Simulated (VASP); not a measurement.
Set up this calculation in VASP 6.6.1, as the native input.

- Task: relaxation of cell and atoms
- Functional: PBE
- Potentials or basis: VASP PAW PBE potentials, release 64 (Mg_sv, O)
- Cutoff: 600 eV
- k mesh: 10 × 10 × 6
- Occupations: gaussian, width 0.02 eV
- Spin: no spin polarisation
- Dipole correction: no
- Further INCAR settings: ALGO = Normal; EDIFF = 1e-07; IBRION = 2; EDIFFG = -0.01; NSW = 100; ISIF = 3

The structure of MgO lies in POSCAR:

```
MgO
1.0
    2.8286270691      0.0000000000      0.0000000000
    0.0000000000      2.8286270691      0.0000000000
    0.0000000000      0.0000000000      4.5370635609
Mg O
1 1
Direct
    0.0000000000      0.0000000000      0.0000000000
    0.5000000000      0.5000000000      0.0000000000
```

The cell was built from a structure type or drawn by symmetry, and may not be a known phase.

The input as run:

INCAR

```
ALGO = Normal
EDIFF = 1E-7
EDIFFG = -0.01
ENCUT = 600
GGA = PE
GGA_COMPAT = False
IBRION = 2
ISIF = 3
ISMEAR = 0
LASPH = True
LCHARG = False
LREAL = False
LWAVE = False
NELM = 120
NELMIN = 4
NSW = 100
PREC = Accurate
SIGMA = 0.02
```

KPOINTS

```
k-points
0
Gamma
  10 10 6
```

Potentials or basis: VASP PAW PBE potentials, release 64 (Mg_sv, O).

Run with:

```console
$ cat potpaw_PBE.64/Mg_sv/POTCAR potpaw_PBE.64/O/POTCAR > POTCAR
$ mpirun -np 1 vasp_std > vasp.out
```

It gave:

The relaxed volume is 17.20 Å³/atom. The relaxed cell is a = 2.829 Å, b = 2.829 Å, c = 4.298 Å, α = 90.00°, β = 90.00°, γ = 90.00° and the space group after relaxing (to 0.1 Å) is P4/mmm (No. 123). The energy gained by relaxing is 0.5 meV/atom, the ionic steps are 19 and the pressure after relaxing is 0.0 GPa. The band gap on the k mesh is 2.03 eV (least direct gap 2.34 eV).

Caveat: the cutoff is under 1.25 times the usual one of these potentials, so pressure, stress and relaxed cells hold a basis-set (Pulay) error.

It took 5.9 min on 1 thread of AMD EPYC 7R43 64-Core Processor (Zen 3), on a shared host, peak memory 0.15 GiB.

Checking the settings:

A setting needs another look in the VASP run above. ENCUT = 600 eV leaves little margin over the default cutoff (ENMAX) of the Mg_sv potential. An incomplete basis shows most in the stress, where it acts as a false pressure (Pulay stress), and so also in a relaxed cell. The usual choice for stresses is about 1.3 times the largest ENMAX.

So the calculation was run again with this line in the INCAR, and nothing else changed:

```
ENCUT = 650
```

|  | first run | second run |
| --- | --- | --- |
| relaxed volume per atom (Å³) | 17.20 | 17.00 |
| relaxed length of the first cell vector (Å) | 2.829 | 2.827 |
| relaxed length of the third cell vector (Å) | 4.298 | 4.254 |
| gap on the k mesh (eV) | 2.03 | 2.02 |

With the change the relaxed volume per atom shrinks by 0.20 Å³ (1.2 %). As far as this setting goes, the second run's values are the better ones. But the second run ends far from its input cell, whose plane waves it kept, so it should be relaxed again from there. The other settings and the input cell are as before, and weren't tested.

Both runs used VASP 6.6.1, the later one in a build with local bug fixes that don't change this comparison. The second took 125 s on one core of an Intel Xeon 6975P-C, on a shared host.
